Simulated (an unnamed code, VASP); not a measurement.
**Cross-check of Sb between VASP and the unnamed code**

One calculation is typed for both programs; each brings its own data sets. How far apart do they land? The cell is taken from a series of runs on this material, whose earlier steps may have relaxed, scaled, displaced or heated it; both programs get it as it stands.

Calculated with the unnamed code; plane waves, with VASP 6.6.1 beside it; PBE.

**1. Starting point**

The cell holds 2 atoms: 2 Sb. Cell: a = 4.329 Å, b = 4.329 Å, c = 27.080 Å, α = 90.0°, β = 90.0°, γ = 120.0°. Vacuum lies along c.

Coordinates:

```cif
data_structure
_symmetry_space_group_name_H-M 'P 1'
_symmetry_Int_Tables_number 1
_cell_length_a 4.3294
_cell_length_b 4.3294
_cell_length_c 27.0800
_cell_angle_alpha 90.000
_cell_angle_beta 90.000
_cell_angle_gamma 120.000
_cell_volume 439.58
loop_
_atom_site_label
_atom_site_type_symbol
_atom_site_fract_x
_atom_site_fract_y
_atom_site_fract_z
_atom_site_occupancy
Sb1 Sb 0.33333 0.66667 0.39812 1
Sb2 Sb 0.66667 0.33333 0.34043 1
```

**2. VASP: zone-centre phonons, PBE**

Second derivatives magnify differences that forces hide, and they need a tight electronic threshold.

Lines of VASP's logs that name or quote its potential files are left out.

Contents of INCAR:

```
SYSTEM = Sb
PREC = Accurate
ENCUT = 500
EDIFF = 1E-08
NELM = 120
ISMEAR = 0
SIGMA = 0.01
LREAL = .FALSE.
ALGO = Normal
GGA = PE
NBANDS = 11
LORBIT = 11
LWAVE = .FALSE.
LCHARG = .FALSE.
ISIF = 2
LDIPOL = .TRUE.
IDIPOL = 3
DIPOL = 0.5 0.5 0.369
LVHAR = .TRUE.
IBRION = 8
LASPH = .TRUE.
GGA_COMPAT = .FALSE.
EFERMI = MIDGAP
NELMDL = -8
KPAR = 2
```

Contents of POSCAR:

```
Sb
1.0
    4.3294204241      0.0000000000      0.0000000000
   -2.1647102120      3.7493880710      0.0000000000
    0.0000000000      0.0000000000     27.0800000000
Sb
2
Direct
    0.3333333334      0.6666666668      0.3981202778
    0.6666666668      0.3333333334      0.3404321594
```

Contents of KPOINTS:

```
Automatic mesh
0
Gamma
9 9 1
0 0 0
```

PAW data sets: Sb (PBE family, release 64).

Launch:

```bash
$ mpirun -np 2 vasp_std
```

Numbers of over 12 decimals in the logs are rounded to 6 here.

The log of the run:

```text
[banner, memory and clock lines left out]
running    2 mpi-ranks, on    1 nodes
 distrk:  each k-point on    1 cores,    2 groups
 distr:  one band on    1 cores,    1 groups

 POSCAR found type information on POSCAR Sb
 POSCAR found :  1 types and       2 ions
 LDA part: xc-table for (Slater+PW92), standard interpolation
 POSCAR, INCAR and KPOINTS ok, starting setup
 FFT: planning ... GRIDC
 FFT: planning ... GRID_SOFT
 FFT: planning ... GRID
 WAVECAR not read
 entering main loop
       N       E                     dE             d eps       ncg     rms          rms(c)
DAV:   1     0.532311604913E+02    0.53231E+02   -0.23829E+03   264   0.526E+02
DAV:   2    -0.326730687558E+01   -0.56498E+02   -0.51701E+02   424   0.850E+01
DAV:   3    -0.799087422471E+01   -0.47236E+01   -0.47140E+01   385   0.319E+01
DAV:   4    -0.805656068515E+01   -0.65686E-01   -0.65679E-01   324   0.482E+00
DAV:   5    -0.805914972915E+01   -0.25890E-02   -0.25890E-02   365   0.109E+00
DAV:   6    -0.805918797887E+01   -0.38250E-04   -0.38250E-04   367   0.118E-01
DAV:   7    -0.805918997209E+01   -0.19932E-05   -0.19931E-05   373   0.235E-02
DAV:   8    -0.805919003660E+01   -0.64518E-07   -0.64412E-07   367   0.307E-03    0.271E+00
DAV:   9    -0.803602980539E+01    0.23160E-01   -0.13018E-02   300   0.632E-01    0.168E+00
DAV:  10    -0.802178992347E+01    0.14240E-01   -0.32193E-02   321   0.980E-01    0.105E-01
DAV:  11    -0.802179397126E+01   -0.40478E-05   -0.30354E-03   322   0.292E-01    0.401E-02
DAV:  12    -0.802178293114E+01    0.11040E-04   -0.33960E-04   355   0.101E-01    0.216E-02
DAV:  13    -0.802178181725E+01    0.11139E-05   -0.40181E-05   307   0.337E-02    0.914E-03
DAV:  14    -0.802179112288E+01   -0.93056E-05   -0.30967E-05   305   0.227E-02    0.615E-03
[...]
DAV:  19    -0.802196779286E+01   -0.16042E-04   -0.90340E-07   323   0.253E-03    0.869E-04
DAV:  20    -0.802197099707E+01   -0.32042E-05   -0.48903E-08   355   0.681E-04    0.410E-04
DAV:  21    -0.802197394138E+01   -0.29443E-05   -0.59418E-08   295   0.657E-04    0.209E-04
DAV:  22    -0.802197488797E+01   -0.94660E-06   -0.16934E-08   288   0.333E-04    0.102E-04
DAV:  23    -0.802197527339E+01   -0.38542E-06   -0.73757E-09   321   0.188E-04    0.271E-05
DAV:  24    -0.802197536015E+01   -0.86760E-07   -0.29799E-10   325   0.750E-05    0.934E-06
DAV:  25    -0.802197537358E+01   -0.13433E-07    0.90739E-10   226   0.209E-05    0.141E-05
DAV:  26    -0.802197537913E+01   -0.55506E-08    0.95716E-10   179   0.140E-05
   1 F= -.80219754E+01 E0= -.80219754E+01  d E =0.000000E+00
 Linear response reoptimize wavefunctions to high precision
DAV:   1    -0.802197537937E+01   -0.23425E-09    0.98274E-10   279   0.480E-06
DAV:   2    -0.802197537933E+01    0.43201E-10    0.97818E-10   189   0.136E-06
 Linear response DOF=           2
 Linear response progress:
  Degree of freedom:   1/  2
       N       E                     dE             d eps       ncg     rms          rms(c)
RMM:   1    -0.244685980100E-01   -0.24469E-01    0.25618E-02  1905   0.110E+00
RMM:   2    -0.238976716896E-01    0.57093E-03   -0.18071E-03  1477   0.237E-01    0.466E-02
RMM:   3    -0.238543127429E-01    0.43359E-04   -0.99663E-05  1434   0.542E-02    0.263E-02
RMM:   4    -0.238114900944E-01    0.42823E-04   -0.18372E-05  1529   0.232E-02    0.468E-03
RMM:   5    -0.238038078566E-01    0.76822E-05    0.83703E-07  1592   0.702E-03    0.161E-03
RMM:   6    -0.237999871470E-01    0.38207E-05    0.14337E-06  1617   0.221E-03    0.384E-04
RMM:   7    -0.237992492074E-01    0.73794E-06    0.33512E-07  1688   0.702E-04    0.163E-04
RMM:   8    -0.237988549950E-01    0.39421E-06    0.14819E-08  1652   0.302E-04    0.268E-05
RMM:   9    -0.237988737345E-01   -0.18740E-07    0.10503E-08  1726   0.921E-05    0.131E-05
RMM:  10    -0.237989205193E-01   -0.46785E-07    0.13579E-08  1656   0.430E-05    0.350E-06
RMM:  11    -0.237989207091E-01   -0.18973E-09    0.61810E-09  1745   0.155E-05    0.131E-06
 first order change of Fermi-energy   0.72413E-04
 force on displaced ion       1 direction 1 :  -5.083  -0.003  -0.000
 Linear response progress:
  Degree of freedom:   2/  2
       N       E                     dE             d eps       ncg     rms          rms(c)
RMM:   1    -0.382633237113E-01   -0.38263E-01    0.11747E-02   534   0.101E+00
RMM:   2    -0.376565270140E-01    0.60680E-03   -0.13973E-03   486   0.221E-01    0.118E-01
RMM:   3    -0.360669595635E-01    0.15896E-02   -0.28125E-03   486   0.167E-01    0.681E-02
RMM:   4    -0.357780570047E-01    0.28890E-03   -0.14853E-04   478   0.560E-02    0.336E-02
RMM:   5    -0.356779831944E-01    0.10007E-03   -0.15051E-04   489   0.509E-02    0.107E-02
RMM:   6    -0.357177852405E-01   -0.39802E-04   -0.42267E-06   495   0.110E-02    0.877E-03
RMM:   7    -0.358255031164E-01   -0.10772E-03   -0.74078E-06   506   0.115E-02    0.370E-03
RMM:   8    -0.358156126459E-01    0.98905E-05   -0.22295E-07   496   0.244E-03    0.157E-03
RMM:   9    -0.358531627144E-01   -0.37550E-04   -0.25366E-06   486   0.454E-03    0.781E-04
RMM:  10    -0.358572489194E-01   -0.40862E-05   -0.22901E-07   506   0.125E-03    0.402E-04
RMM:  11    -0.358594052792E-01   -0.21564E-05   -0.73104E-07   492   0.187E-03    0.435E-04
RMM:  12    -0.358586067313E-01    0.79855E-06   -0.52457E-08   506   0.503E-04    0.265E-04
RMM:  13    -0.358569799395E-01    0.16268E-05   -0.18469E-07   522   0.740E-04    0.146E-04
RMM:  14    -0.358563563360E-01    0.62360E-06   -0.16164E-08   511   0.215E-04    0.131E-04
RMM:  15    -0.358552538130E-01    0.11025E-05   -0.31018E-08   521   0.281E-04    0.402E-05
RMM:  16    -0.358552816661E-01   -0.27853E-07   -0.14204E-09   488   0.668E-05    0.133E-05
RMM:  17    -0.358553211007E-01   -0.39435E-07   -0.87613E-10   507   0.606E-05    0.148E-05
RMM:  18    -0.358555600255E-01   -0.23892E-06   -0.38501E-10   504   0.320E-05    0.351E-06
RMM:  19    -0.358556956669E-01   -0.13564E-06   -0.32710E-11   507   0.132E-05    0.821E-06
RMM:  20    -0.358558869597E-01   -0.19129E-06   -0.10880E-10   514   0.123E-05    0.176E-06
RMM:  21    -0.358559405049E-01   -0.53545E-07    0.41763E-11   450   0.343E-06    0.668E-07
RMM:  22    -0.358559771228E-01   -0.36618E-07    0.74514E-10   439   0.275E-06    0.420E-07
RMM:  23    -0.358559904579E-01   -0.13335E-07    0.78216E-10   379   0.211E-06    0.375E-07
RMM:  24    -0.358559915653E-01   -0.11074E-08    0.59463E-10   335   0.117E-06    0.185E-07
 first order change of Fermi-energy   0.98614E+00
 force on displaced ion       1 direction 3 :   0.000   0.000  -7.953
 Linear response finished
```

OUTCAR, selected parts (step 2):

```text
ion  position               nearest neighbor table
   1  0.333  0.667  0.398-   2 2.95   2 2.95   2 2.95
   2  0.667  0.333  0.340-   1 2.95   1 2.95   1 2.95

  LATTYP: Found a hexagonal cell.
 ALAT       =     4.3294204241
 C/A-ratio  =     6.2548787938

 Subroutine GETGRP returns: Found 12 space group operations
 (whereof  6 operations were pure point group operations)

The static configuration has the point symmetry C_3v.
 The point group associated with its full space group is D_3d.

 Found     12 irreducible k-points:

   k-points           NKPTS =     12   k-points in BZ     NKDIM =     12   number of bands    NBANDS=     11

   dimension x,y,z NGX =    32 NGY =   32 NGZ =  200
   dimension x,y,z NGXF=    64 NGYF=   64 NGZF=  400

   ENCUT  =  500.0 eV  36.75 Ry    6.06 a.u.   7.89  7.89 49.37*2*pi/ulx,y,z

   NELECT =      10.0000    total number of electrons

 k-points in reciprocal lattice and weights: Automatic mesh
   0.00000000  0.00000000  0.00000000       0.012
   0.11111111 -0.00000000  0.00000000       0.074
   0.22222222  0.00000000  0.00000000       0.074
   0.33333333  0.00000000  0.00000000       0.074
   0.44444444  0.00000000  0.00000000       0.074
   0.11111111  0.11111111  0.00000000       0.074
   0.22222222  0.11111111  0.00000000       0.148
   0.33333333  0.11111111  0.00000000       0.148
   0.44444444  0.11111111  0.00000000       0.074
   0.22222222  0.22222222  0.00000000       0.074
   0.33333333  0.22222222  0.00000000       0.148
   0.33333333  0.33333333  0.00000000       0.025

 dipolmoment           0.000000      0.000000      0.000000 electrons x Angstroem

 average (electrostatic) potential at core
       1 -95.6433       2 -95.6433

  Total       -1.5712177     -1.5712177      0.1129121     -0.0000000      0.0000000      0.0000000
  in kB       -5.7267487     -5.7267487      0.4115402     -0.0000000      0.0000000      0.0000000
  external PRESSURE =      -3.6806524 kB  Pullay stress =       0.0000000 kB

  energy-cutoff  :      500.00
  volume of cell :      439.58
      direct lattice vectors                 reciprocal lattice vectors
     4.329420424  0.000000000  0.000000000     0.230977799  0.133355094  0.000000000
    -2.164710212  3.749388071  0.000000000     0.000000000  0.266710189  0.000000000
     0.000000000  0.000000000 27.080000000     0.000000000  0.000000000  0.036927622

 POSITION                                       TOTAL-FORCE (eV/Angst)
 -----------------------------------------------------------------------------------
      0.00000      2.49959     10.78110         0.000000      0.000000      0.073354
      2.16471      1.24980      9.21890        -0.000000     -0.000000     -0.073354
 -----------------------------------------------------------------------------------
    total drift:                               -0.000000     -0.000000     -0.000002

 Eigenvectors and eigenvalues of the dynamical matrix
 ----------------------------------------------------

   1 f  =    5.650706 THz    35.504436 2PiTHz  188.487279 cm-1    23.369434 meV
             X         Y         Z           dx          dy          dz
      0.000000  2.499592 10.781097     0.000000    0.000000    0.707107
      2.164710  1.249796  9.218903    -0.000000   -0.000000   -0.707107

   2 f  =    4.517363 THz    28.383430 2PiTHz  150.683018 cm-1    18.682305 meV
             X         Y         Z           dx          dy          dz
      0.000000  2.499592 10.781097    -0.224738   -0.670442    0.000000
      2.164710  1.249796  9.218903     0.224738    0.670442   -0.000000

   3 f  =    4.517363 THz    28.383430 2PiTHz  150.683018 cm-1    18.682305 meV
             X         Y         Z           dx          dy          dz
      0.000000  2.499592 10.781097    -0.670442    0.224738   -0.000000
      2.164710  1.249796  9.218903     0.670442   -0.224738    0.000000

   4 f  =    0.000000 THz     0.000000 2PiTHz    0.000003 cm-1     0.000000 meV
             X         Y         Z           dx          dy          dz
      0.000000  2.499592 10.781097    -0.004217   -0.059711    0.704569
      2.164710  1.249796  9.218903    -0.004217   -0.059711    0.704569

   5 f  =    0.000000 THz     0.000000 2PiTHz    0.000002 cm-1     0.000000 meV
             X         Y         Z           dx          dy          dz
      0.000000  2.499592 10.781097     0.706004    0.038754    0.007510
      2.164710  1.249796  9.218903     0.706004    0.038754    0.007510

   6 f/i=    0.000000 THz     0.000000 2PiTHz    0.000002 cm-1     0.000000 meV
             X         Y         Z           dx          dy          dz
      0.000000  2.499592 10.781097     0.039249   -0.703515   -0.059387
      2.164710  1.249796  9.218903     0.039249   -0.703515   -0.059387

 ELASTIC MODULI CONTR FROM IONIC RELAXATION (kBar)
 Direction    XX          YY          ZZ          XY          YZ          ZX
 --------------------------------------------------------------------------------
 XX         -19.8194     -9.5805    -31.6956     -0.0000    -14.4833     -0.0000
 YY          -9.5805    -19.8194    -31.6956     -0.0000     14.4833      0.0000
 ZZ         -31.6956    -31.6956    -68.3410     -0.0000      0.0000      0.0000
 XY          -0.0000     -0.0000     -0.0000     -5.1195      0.0000    -14.8108
 YZ         -14.4833     14.4833      0.0000      0.0000    -40.9742     -0.0000
 ZX          -0.0000      0.0000      0.0000    -14.8108     -0.0000    -42.8484
 --------------------------------------------------------------------------------

 vacuum level on the upper side and lower side of the slab         1.587         1.587
```

The gap is read on the k-mesh alone, so it is an upper bound where the band edges lie off the mesh. Energies printed during the response cycles are not total energies of the cell.

**A check: the dipole correction in a response run**

The input of VASP's phonon run in step 2 combines linear response (IBRION = 8) with the dipole correction (LDIPOL). VASP doesn't warn of that, but in this version the combination can spoil the modes that move atoms along the normal.

The rerun leaves the dipole correction out. Changes to INCAR:

```diff
-LDIPOL = .TRUE.
-IDIPOL = 3
-DIPOL = 0.5 0.5 0.369
-LVHAR = .TRUE.
-KPAR = 2
+KPAR = 4
```

KPAR shares the k points among the ranks. The runs side by side:

| run | LDIPOL |
| --- | --- |
| first run | on |
| rerun | off |
| finite displacements | on |

The modes in cm⁻¹, with imaginary ones negative and each column sorted, so that a row need not be the same vibration throughout:

| no. | first run | rerun | finite displacements |
| --- | --- | --- | --- |
| 1 | 0.0 | 0.0 | 0.0 |
| 2 | 0.0 | 0.0 | 0.0 |
| 3 | 0.0 | 0.0 | 0.0 |
| 4 | 150.7 | 150.7 | 150.5 |
| 5 | 150.7 | 150.7 | 150.5 |
| 6 | 188.5 | 188.4 | 188.4 |

Finite displacements (IBRION = 6) are an independent check, and do work with the dipole correction. Row by row, the rerun and that check differ by at most 0.2 cm⁻¹. The first run was on 2 MPI ranks of Intel Xeon Platinum 8259CL at 2.50GHz (Skylake/Cascade Lake), shared host. The new runs used another build of VASP 6.6.1, on 4 MPI ranks of AMD EPYC (Zen 4) in a virtual machine, shared host.

Row by row, the first run and the rerun differ by at most 0.2 cm⁻¹. The other numbers above are still those of the first settings.

(Continued in part 2 of 2.)

[Lines on the potential files, build, host, timing and source positions are cut from VASP's logs without a mark.]

[Logs are printed without paths, hosts, clocks, repeated set-up lines and the standing remarks that a program may print on its own settings, such as how far it seeks lower states.]

[Hosts, paths, dates, database ids (printed as entryN), source tags and the programs' standing remarks are cut or masked in the printed files.]

[VASP runs that did not converge can be left out without a line of their own.]
